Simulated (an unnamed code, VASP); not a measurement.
# HfTe2: VASP beside the unnamed code, part 3 of 3

Aim: how closely do two programs agree when they are given the same cell, functional and k mesh? The cell is taken from a series of runs on this material, whose earlier steps may have relaxed, scaled, displaced or heated it; both programs get it as it stands.

VASP 6.6.1 and the unnamed code.

So far: Starting point; the unnamed code: zone-centre phonons, LDA; VASP: zone-centre phonons, LDA.

## 3. VASP: zone-centre phonons, LDA (continued)

Level of this step: LDA; plane waves and PAW (Hf_pv, Te) (VASP).

Numbers of over 12 decimals in the logs are rounded to 6 here.

From OUTCAR (step 3):

```text
ion  position               nearest neighbor table
   1  0.334  0.668  0.323-   2 2.86   2 2.86   3 2.86   3 2.86   2 2.86   3 2.86
   2  0.666  0.332  0.381-   1 2.86   1 2.86   1 2.86   3 3.65
   3  0.666  0.332  0.264-   1 2.86   1 2.86   1 2.86   2 3.65

  LATTYP: Found a base centered orthorhombic cell.
 ALAT       =     3.8019208911
 B/A-ratio  =     1.7493713156
 C/A-ratio  =     8.1537730237

 Subroutine GETGRP returns: Found  4 space group operations
 (whereof  2 operations were pure point group operations)

The static configuration has the point symmetry C_1h.
 The point group associated with its full space group is C_2v.

 Found     43 irreducible k-points:

   k-points           NKPTS =     43   k-points in BZ     NKDIM =     43   number of bands    NBANDS=     17

   dimension x,y,z NGX =    28 NGY =   28 NGZ =  240
   dimension x,y,z NGXF=    56 NGYF=   56 NGZF=  480

   ENCUT  =  500.0 eV  36.75 Ry    6.06 a.u.   6.93  6.98 56.52*2*pi/ulx,y,z

   NELECT =      22.0000    total number of electrons

 k-points in reciprocal lattice and weights: Automatic mesh
   0.00000000  0.00000000  0.00000000       0.007
   0.08333333  0.00000000  0.00000000       0.028
   0.16666667  0.00000000  0.00000000       0.028
   0.25000000  0.00000000  0.00000000       0.028
   0.33333333  0.00000000  0.00000000       0.028
   0.41666667  0.00000000  0.00000000       0.028
   0.50000000  0.00000000  0.00000000       0.014
   0.00000000  0.08333333  0.00000000       0.014
   0.08333333  0.08333333  0.00000000       0.028
[...]
0.16666667  0.41666667  0.00000000       0.014
   0.00000000  0.50000000  0.00000000       0.007

 dipolmoment           0.000000      0.000000     -0.000000 electrons x Angstroem

 average (electrostatic) potential at core
       1 -46.0264       2 -97.3728       3 -97.3728

  Total       -0.1716488     -0.5022325      0.0766548     -0.0000000      0.0000000      0.0000000
  in kB       -0.7016677     -2.0530311      0.3133504     -0.0000000      0.0000000      0.0000000
  external PRESSURE =      -0.8137828 kB  Pullay stress =       0.0000000 kB

  energy-cutoff  :      500.00
  volume of cell :      391.94
      direct lattice vectors                 reciprocal lattice vectors
     3.801920891  0.000000000  0.000000000     0.263024936  0.150353978  0.000000000
    -1.900960445  3.325485676  0.000000000     0.000000000  0.300707956  0.000000000
     0.000000000  0.000000000 31.000000000     0.000000000  0.000000000  0.032258065

 POSITION                                       TOTAL-FORCE (eV/Angst)
 -----------------------------------------------------------------------------------
      0.00000      2.22259     10.00000        -0.000000     -0.000073      0.000000
      1.90096      1.10569     11.82487         0.000000      0.000036      0.022831
      1.90096      1.10569      8.17513         0.000000      0.000036     -0.022831
 -----------------------------------------------------------------------------------
    total drift:                               -0.000000     -0.000082     -0.000005

 Eigenvectors and eigenvalues of the dynamical matrix
 ----------------------------------------------------

   1 f  =    5.483001 THz    34.450709 2PiTHz  182.893216 cm-1    22.675859 meV
             X         Y         Z           dx          dy          dz
      0.000000  2.222592 10.000000     0.000000   -0.000000   -0.816014
      1.900960  1.105694 11.824869    -0.000000   -0.003553    0.408715
      1.900960  1.105694  8.175131     0.000000    0.003553    0.408715

   2 f  =    4.818137 THz    30.273246 2PiTHz  160.715744 cm-1    19.926204 meV
             X         Y         Z           dx          dy          dz
      0.000000  2.222592 10.000000     0.000000    0.010094    0.000000
      1.900960  1.105694 11.824869    -0.000000   -0.005774    0.707047
      1.900960  1.105694  8.175131    -0.000000   -0.005774   -0.707047

   3 f  =    3.869908 THz    24.315352 2PiTHz  129.086250 cm-1    16.004648 meV
             X         Y         Z           dx          dy          dz
      0.000000  2.222592 10.000000     0.000000    0.767174   -0.000000
      1.900960  1.105694 11.824869    -0.000000   -0.453473   -0.009180
      1.900960  1.105694  8.175131    -0.000000   -0.453473    0.009180

   4 f  =    3.707473 THz    23.294740 2PiTHz  123.667986 cm-1    15.332869 meV
             X         Y         Z           dx          dy          dz
      0.000000  2.222592 10.000000     0.767264   -0.000000    0.000000
      1.900960  1.105694 11.824869    -0.453490    0.000000    0.000000
      1.900960  1.105694  8.175131    -0.453490    0.000000   -0.000000

   5 f  =    1.788216 THz    11.235692 2PiTHz   59.648462 cm-1     7.395463 meV
             X         Y         Z           dx          dy          dz
      0.000000  2.222592 10.000000     0.000000    0.000000    0.006531
      1.900960  1.105694 11.824869    -0.000000   -0.707092    0.000373
      1.900960  1.105694  8.175131     0.000000    0.707092    0.000373

   6 f  =    1.701441 THz    10.690471 2PiTHz   56.753972 cm-1     7.036593 meV
             X         Y         Z           dx          dy          dz
      0.000000  2.222592 10.000000    -0.000000    0.000000   -0.000000
      1.900960  1.105694 11.824869    -0.707107    0.000000   -0.000000
      1.900960  1.105694  8.175131     0.707107   -0.000000   -0.000000

   7 f/i=    0.000963 THz     0.006053 2PiTHz    0.032135 cm-1     0.003984 meV
             X         Y         Z           dx          dy          dz
      0.000000  2.222592 10.000000     0.641331    0.000000    0.000000
      1.900960  1.105694 11.824869     0.542538    0.000000   -0.000000
      1.900960  1.105694  8.175131     0.542538    0.000000    0.000000

   8 f/i=    0.001327 THz     0.008341 2PiTHz    0.044280 cm-1     0.005490 meV
             X         Y         Z           dx          dy          dz
      0.000000  2.222592 10.000000     0.000000   -0.641360    0.000000
      1.900960  1.105694 11.824869     0.000000   -0.542521    0.000148
      1.900960  1.105694  8.175131     0.000000   -0.542521   -0.000148

   9 f/i=    0.440725 THz     2.769155 2PiTHz   14.700994 cm-1     1.822690 meV
             X         Y         Z           dx          dy          dz
      0.000000  2.222592 10.000000    -0.000000    0.000000    0.577996
      1.900960  1.105694 11.824869     0.000000    0.002974    0.577020
      1.900960  1.105694  8.175131    -0.000000   -0.002974    0.577020

 ELASTIC MODULI CONTR FROM IONIC RELAXATION (kBar)
 Direction    XX          YY          ZZ          XY          YZ          ZX
 --------------------------------------------------------------------------------
 XX         -48.6347    -13.5666    -99.2371     -0.0000      0.0000     -0.0000
 YY         -13.5666    -44.9547   -100.0636     -0.0000     -0.0000     -0.0000
 ZZ         -99.2371   -100.0636   -329.7434     -0.0000      0.0000     -0.0000
 XY          -0.0000     -0.0000     -0.0000    -24.6193      0.0000      0.0000
 YZ           0.0000     -0.0000      0.0000      0.0000    -40.5546     -0.0000
 ZX          -0.0000     -0.0000     -0.0000      0.0000     -0.0000    -35.0194
 --------------------------------------------------------------------------------

 vacuum level on the upper side and lower side of the slab         2.404         2.404
```

The gap is read on the k-mesh alone, so it is an upper bound where the band edges lie off the mesh. Energies printed during the response cycles are not total energies of the cell. Harder data sets than Hf_pv exist (the GW ones), and pressures, volumes and forces can shift noticeably with them.

## 4. Comparison

Known differences besides the potentials themselves: the two LDA forms differ slightly; the unnamed code cuts the interaction across the vacuum, VASP repeats the sheet with a dipole correction (LDIPOL); the data sets hold 58 valence electrons in the unnamed code (on its PAW soft_1 files) and 22 in VASP; the cutoff is 420 eV in the unnamed code and 500 eV in VASP; VASP's log shows a relativistic correction to its local exchange, the unnamed code's none. Total energies have different zeros and are not compared.

Both answers:

```
             quantity  unnamed  VASP  difference
optical mode 1 (cm⁻¹)    57.1   56.8     +0.64 %
optical mode 2 (cm⁻¹)    60.0   59.6     +0.51 %
optical mode 3 (cm⁻¹)   123.4  123.7     -0.20 %
optical mode 4 (cm⁻¹)   128.8  129.1     -0.25 %
optical mode 5 (cm⁻¹)   159.9  160.7     -0.51 %
optical mode 6 (cm⁻¹)   181.2  182.9     -0.91 %
```

Modes are paired by rising frequency, not by their patterns, so a pair may set unlike modes beside each other; they are those without the splitting of longitudinal modes. Where the cell holds vacuum, a pressure given here is an average over it and none of the material.

## 5. What came out

| Item | Value |
| --- | --- |
| r.m.s. difference of the optical zone-centre modes, each program's sorted by frequency (zone-centre phonons, LDA) | 0.80 cm⁻¹ |
| difference in optical mode 6 (zone-centre phonons, LDA) | -0.9 % |

What this shows: The r.m.s. difference of the optical zone-centre modes, each program's sorted by frequency is 0.80 cm⁻¹ (zone-centre phonons, LDA). The data sets hold unlike numbers of valence electrons (58 in the unnamed code and 22 in VASP), so part of the differences may come from the potentials. Among the rows given in per cent, the largest difference of the zone-centre phonons, LDA pair is in optical mode 6, -0.9 %. What causes the difference of the zone-centre phonons, LDA pair stays open here. How closely two codes agree says nothing of how well the functional describes the real material.

Run times and hardware (DFPT phonons, LDA, HfTe2, 3 atoms, k-mesh 12×12×1), on shared hosts:

| program | cutoff | hardware | wall time |
| --- | --- | --- | --- |
| VASP | 500 eV | 2 MPI ranks of Intel Xeon 6975P-C (Granite Rapids) | not given |
| unnamed code | 420 eV | 4 threads of Arm Neoverse V2 | 2.9 min |

## Going back: the dipole correction in a response run

The input of VASP's phonon run of HfTe2 at LDA combines linear response (IBRION = 8) with the dipole correction (LDIPOL). VASP doesn't warn of that, but in this version the combination can spoil the modes that move atoms along the normal. The modes show it: a free slab can be moved in any direction at no cost, so three of them must be zero, yet only two lie within 10 cm⁻¹ of zero.

The rerun leaves the dipole correction out. Changes to INCAR:

```diff
-LDIPOL = .TRUE.
-IDIPOL = 3
-DIPOL = 0.5 0.5 0.323
-LVHAR = .TRUE.
-KPAR = 2
+KPAR = 8
```

KPAR shares the k points among the ranks. The runs side by side:

| run | LDIPOL |
| --- | --- |
| first run | on |
| rerun | off |
| finite displacements | on |

The modes in cm⁻¹, with imaginary ones negative and each column sorted, so that a row need not be the same vibration throughout:

| no. | first run | rerun | finite displacements | unnamed code, unchanged |
| --- | --- | --- | --- | --- |
| 1 | -14.7 | 0.0 | -0.5 | 0.0 |
| 2 | 0.0 | 0.0 | -0.1 | 0.0 |
| 3 | 0.0 | 0.0 | 0.0 | 0.0 |
| 4 | 56.8 | 56.8 | 56.7 | 57.1 |
| 5 | 59.6 | 59.7 | 59.6 | 60.0 |
| 6 | 123.7 | 123.7 | 123.7 | 123.4 |
| 7 | 129.1 | 129.1 | 128.2 | 128.8 |
| 8 | 160.7 | 160.7 | 160.7 | 159.9 |
| 9 | 182.9 | 180.7 | 181.0 | 181.2 |

Finite displacements (IBRION = 6) are an independent check, and do work with the dipole correction. Row by row, the rerun and that check differ by at most 0.9 cm⁻¹. The first run was on 2 MPI ranks of Intel Xeon 6975P-C (Granite Rapids), shared host. The new runs used another build of VASP 6.6.1, on 8 MPI ranks of AMD EPYC (Zen 4) in a virtual machine, shared host.

Row by row, the first run and the rerun differ most at no. 1 (-14.7 against 0.0 cm⁻¹). Row by row, the rerun and the unnamed code differ by at most 0.9 cm⁻¹. These values supersede the first ones. Other numbers and conclusions above still rest on the first settings, and may be off too.

[Lines on the potential files, build, host, timing and source positions are cut from VASP's logs without a mark.]

[Logs are printed without paths, hosts, clocks, repeated set-up lines and the standing remarks that a program may print on its own settings, such as how far it seeks lower states.]

[Hosts, paths, dates, database ids (printed as entryN), source tags and the programs' standing remarks are cut or masked in the printed files.]

[VASP runs that did not converge can be left out without a line of their own.]
